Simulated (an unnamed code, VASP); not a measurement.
# Cross-check of TePtSe between VASP and the unnamed code, part 3 of 3

Aim: how closely do two programs agree when they are given the same cell, functional and k mesh? The cell is taken from a series of runs on this material, whose earlier steps may have relaxed, scaled, displaced or heated it; both programs get it as it stands.

VASP 6.6.1 and the unnamed code.

So far: The structure; the unnamed code: zone-centre phonons, PBEsol, pair 1; VASP: zone-centre phonons, PBEsol, pair 1; Differences.

## (5) VASP: zone-centre phonons, PBEsol, pair 2

Level of this step: PBEsol; plane waves and PAW (Pt, Se, Te) (VASP).

Second derivatives magnify differences that forces hide, and they need a tight electronic threshold.

Contents of INCAR:

```
SYSTEM = TePtSe
PREC = Accurate
ENCUT = 500
EDIFF = 1E-08
NELM = 120
ISMEAR = 0
SIGMA = 0.01
LREAL = .FALSE.
ALGO = Normal
GGA = PS
NBANDS = 17
LASPH = .TRUE.
LORBIT = 11
LWAVE = .FALSE.
LCHARG = .FALSE.
ISIF = 2
LDIPOL = .TRUE.
IDIPOL = 3
DIPOL = 0.5 0.5 0.332
LVHAR = .TRUE.
IBRION = 8
GGA_COMPAT = .FALSE.
EFERMI = MIDGAP
NELMDL = -8
KPAR = 2
```

Contents of POSCAR:

```
TePtSe
1.0
    3.8405849639      0.0000000000      0.0000000000
   -1.9202924819      3.2262628199      0.0000000000
    0.0000000000      0.0000000000     30.0000000000
Pt Se Te
1 1 1
Direct
    0.0003063086      0.0006126173      0.3337100718
    0.3368255118      0.6736510236      0.3771165190
    0.6628681796      0.3257363591      0.2858400758
```

Contents of KPOINTS:

```
Automatic mesh
0
Gamma
9 9 1
0 0 0
```

Potentials, in the order of the species: Pt, Se and Te (PBE family, release 64).

Run with:

```
> mpirun -np 2 vasp_std
```

Numbers of over 12 decimals in the logs are rounded to 6 here.

Output:

```text
[banner, memory and clock lines left out]
running    2 mpi-ranks, on    1 nodes
[...]
[... a notice as in an earlier step ...]

 LDA part: xc-table for (Slater+PW92), standard interpolation
 POSCAR, INCAR and KPOINTS ok, starting setup
[...]
entering main loop
       N       E                     dE             d eps       ncg     rms          rms(c)
DAV:   1     0.168442190419E+03    0.16844E+03   -0.65737E+03   850   0.873E+02
DAV:   2     0.302356667150E+01   -0.16542E+03   -0.15586E+03  1420   0.154E+02
DAV:   3    -0.157357100113E+02   -0.18759E+02   -0.18597E+02  1054   0.651E+01
DAV:   4    -0.160636584812E+02   -0.32795E+00   -0.32745E+00  1149   0.103E+01
[...]
DAV:  30    -0.152715670203E+02   -0.22330E-07    0.34849E-10   859   0.303E-05    0.261E-05
DAV:  31    -0.152715670318E+02   -0.11445E-07    0.40422E-10   809   0.305E-05    0.561E-06
DAV:  32    -0.152715670354E+02   -0.36412E-08    0.46640E-10   839   0.170E-05
   1 F= -.15271567E+02 E0= -.15271567E+02  d E =0.000000E+00
[...]
RMM:   9    -0.397502782489E-01    0.15501E-06   -0.11773E-08  1542   0.244E-04    0.143E-04
RMM:  10    -0.397502231668E-01    0.55082E-07   -0.32213E-08  1552   0.776E-05    0.668E-05
RMM:  11    -0.397502175892E-01    0.55775E-08   -0.28920E-08  1523   0.519E-05    0.121E-05
 first order change of Fermi-energy  -0.39802E+00
 force on displaced ion       3 direction 2 :  -0.000  -8.915  -0.120
 Linear response progress:
  Degree of freedom:   9/  9
       N       E                     dE             d eps       ncg     rms          rms(c)
RMM:   1    -0.804837800683E-01   -0.80484E-01    0.32433E-02  2349   0.118E+00
RMM:   2    -0.761551498487E-01    0.43286E-02   -0.29657E-03  1509   0.318E-01    0.237E-01
RMM:   3    -0.743273794960E-01    0.18278E-02   -0.16290E-02  1585   0.450E-01    0.235E-01
RMM:   4    -0.716279904837E-01    0.26994E-02   -0.19332E-03  1494   0.183E-01    0.928E-02
[...]
RMM:  24    -0.718834711452E-01   -0.35147E-07   -0.13443E-08  1369   0.117E-05    0.380E-07
RMM:  25    -0.718834917249E-01   -0.20580E-07   -0.13852E-08  1367   0.116E-05    0.185E-07
RMM:  26    -0.718834976103E-01   -0.58854E-08   -0.90116E-09  1326   0.114E-05    0.111E-07
 first order change of Fermi-energy  -0.32778E-01
 force on displaced ion       3 direction 3 :  -0.000  -0.128 -10.287
 Linear response finished
```

Hardware: 2 MPI ranks of Intel Xeon Platinum 8559C (Emerald Rapids), shared host.

OUTCAR, selected parts (step 5):

```text
  Total        0.4637383      1.5832760     -0.0092604      0.0000000     -0.0002963     -0.0000000
  in kB        1.9987809      6.8241541     -0.0399138      0.0000000     -0.0012773     -0.0000000
  external PRESSURE =       2.9276738 kB  Pullay stress =       0.0000000 kB

 POSITION                                       TOTAL-FORCE (eV/Angst)
 -----------------------------------------------------------------------------------
     -0.00000      0.00198     10.01130        -0.000000     -0.000841     -0.009585
      0.00000      2.17338     11.31350         0.000000      0.000303      0.006453
      1.92029      1.05091      8.57520         0.000000      0.000538      0.003132
 -----------------------------------------------------------------------------------
    total drift:                                0.000000      0.000134     -0.000192

[... 1 part as in an earlier step ...]

[... 1 further part left out ...]
```

## (6) the unnamed code: zone-centre phonons, PBEsol, pair 2

The same cell, functional and mesh now go to the unnamed code, which takes its cutoff from its data sets.

The cell is taken from a series of runs on this material, whose earlier steps may have relaxed, scaled, displaced or heated it; both programs get it as it stands.

Contents of input.yaml:

```yaml
crystal:
  lattice:
    - [3.8405849639, 0.0, 0.0]
    - [-1.9202924819, 3.2262628199, 0.0]
    - [0.0, 0.0, 30.0]
  atoms:
    - { symbol: Pt, position: [0.0003063086, 0.0006126173, 0.3337100718] }
    - { symbol: Se, position: [0.3368255118, 0.6736510236, 0.377116519] }
    - { symbol: Te, position: [0.6628681796, 0.3257363591, 0.2858400758] }
  periodic: [true, true, false]
kpoints:
  mp_grid: { grid: [9, 9, 1] }
hamiltonian:
  xc: pbesol
  pseudopotentials: { kind: paw, paw: { folder: soft_1 }, xc_functional: pbe }
scf:
  occupations: { method: fixed }
output:
  eigenvalues: true
phonons:
  method: dfpt
```

Run with:

```
> dft run input.yaml --threads 4 --pin off --max-ram 16384MiB --backend cpu --events-out ev --progress --plain --runs-dir out
```

Output:

```text
[...]
Crystal: 3 atoms, lattice volume = 371.722 Å³
Basis set: ecut = 420 eV, 7297 PW (Γ), exchange–correlation on 54×54×432 points (8 copies of the dense FFT grid, shifted against one another)
Bands: 30, of which v1, the nominal top of the filled ones, is band 25 counted from 1 (24 counted from 0)
Symmetry: 2 space group operations
k-points: 25 of 81 (time reversal used)
[...]
k-point 24: bands = [... 21 lower, -7.9219, -7.0782, -6.8732, -5.7561, -4.1771, -3.2971, 0.1141 (0.1141°), 0.8023, ... 1 higher]
  ° read free of the cell's end (the report's vacuum.weakly_bound_levels)
[...]
ASR residual: 1.075e-4 → 0.000e0 eV/Å²; symmetrization residual: 2.671e-5 eV/Å²
  ASR residual per site (eV/Å²): 5.77e-5 1.08e-4 3.71e-5
  Γ frequencies (cm⁻¹): 0.00 0.00 0.00 151.16 153.25 174.90 202.65 206.88 212.47
[...]
[key lines of the parts left out:]
SCF converged after 13 iterations
Free energy (F): -24712.118674 eV
Fermi energy:    -4.978643 eV
```

Run time: 1.8 min. Hardware: 4 threads of Arm Neoverse V1, shared host; peak memory 1.4 GiB.

## (7) Side by side

What differs besides the data sets and the points named for the pairs above, as far as they apply: the data sets hold 50 valence electrons in the unnamed code (on its PAW soft_1 files) and 22 in VASP. Total energies have different zeros and are not compared.

The two programs side by side:

| quantity | unnamed code | VASP | difference |
| --- | --- | --- | --- |
| optical mode 1 (cm⁻¹) | 151.2 | 151.2 | -0.03 % |
| optical mode 2 (cm⁻¹) | 153.2 | 153.3 | -0.05 % |
| optical mode 3 (cm⁻¹) | 174.9 | 175.1 | -0.13 % |
| optical mode 4 (cm⁻¹) | 202.7 | 203.1 | -0.24 % |
| optical mode 5 (cm⁻¹) | 206.9 | 207.4 | -0.23 % |
| optical mode 6 (cm⁻¹) | 212.5 | 213.4 | -0.43 % |

Modes are paired by rising frequency, not by their patterns, so a pair may set unlike modes beside each other; they are those without the splitting of longitudinal modes. With vacuum in the cell, a pressure given here is an average over mostly empty space and none of the material.

## (8) What came out

```
r.m.s. difference of the optical zone-centre modes, each program's sorted by frequency (zone-centre phonons, PBEsol, pair 1) : 0.46 cm⁻¹
r.m.s. difference of the optical zone-centre modes, each program's sorted by frequency (zone-centre phonons, PBEsol, pair 2) : 0.48 cm⁻¹
```

What this shows: The r.m.s. difference of the optical zone-centre modes, each program's sorted by frequency is 0.46 cm⁻¹ (zone-centre phonons, PBEsol, pair 1). The data sets hold unlike numbers of valence electrons (50 in the unnamed code and 22 in VASP), so part of the differences comes from the potentials. How closely two codes agree says nothing of how well the functional describes the real material.

## A check: the dipole correction in a response run

Step 3, named below, is in an earlier part.

The input of VASP's phonon run in step 5 combines linear response (IBRION = 8) with the dipole correction (LDIPOL). VASP doesn't warn of that, but in this version the combination can spoil the modes that move atoms along the normal.

The rerun leaves the dipole correction out. Changes to INCAR:

```diff
-LDIPOL = .TRUE.
-IDIPOL = 3
-DIPOL = 0.5 0.5 0.332
-LVHAR = .TRUE.
-KPAR = 2
+KPAR = 8
```

KPAR shares the k points among the ranks. Before and after:

| run | LDIPOL |
| --- | --- |
| first run | on |
| rerun | off |
| finite displacements | on |

The modes in cm⁻¹, with imaginary ones negative and each column sorted, so that a row need not be the same vibration throughout:

| no. | first run | rerun | finite displacements | unnamed code, unchanged |
| --- | --- | --- | --- | --- |
| 1 | -3.6 | -0.1 | 0.0 | 0.0 |
| 2 | 0.0 | 0.0 | 0.0 | 0.0 |
| 3 | 0.0 | 0.0 | 0.0 | 0.0 |
| 4 | 151.2 | 151.2 | 151.2 | 151.2 |
| 5 | 153.3 | 153.3 | 153.3 | 153.2 |
| 6 | 175.1 | 175.5 | 175.3 | 174.9 |
| 7 | 203.1 | 203.1 | 203.2 | 202.7 |
| 8 | 207.4 | 207.3 | 207.3 | 206.9 |
| 9 | 213.4 | 212.9 | 213.0 | 212.5 |

Finite displacements (IBRION = 6) are an independent check, and do work with the dipole correction. Row by row, the rerun and that check differ by at most 0.2 cm⁻¹. The first run was on 2 MPI ranks of Intel Xeon Platinum 8559C (Emerald Rapids), shared host. The new runs used another build of VASP 6.6.1, on 8 MPI ranks of AMD EPYC (Zen 5) in a virtual machine, shared host.

Other runs of this study shared this setting, and were rerun too (modes are numbered from the lowest):

| run | quantity | first | rerun |
| --- | --- | --- | --- |
| PBEsol phonon run, first cell vector 3.725 Å (step 3) | mode 1 (cm⁻¹) | -3.6 | -0.1 |
|  | mode 6 (cm⁻¹) | 175.1 | 175.4 |

Row by row, the first run and the rerun differ by at most 3.6 cm⁻¹. Row by row, the rerun and the unnamed code differ by at most 0.6 cm⁻¹. The other numbers above are still those of the first settings.

[Lines on the potential files, build, host, timing and source positions are cut from VASP's logs without a mark.]

[Logs are printed without paths, hosts, clocks, repeated set-up lines and the standing remarks that a program may print on its own settings, such as how far it seeks lower states.]

[Hosts, paths, dates, database ids (printed as entryN), source tags and the programs' standing remarks are cut or masked in the printed files.]
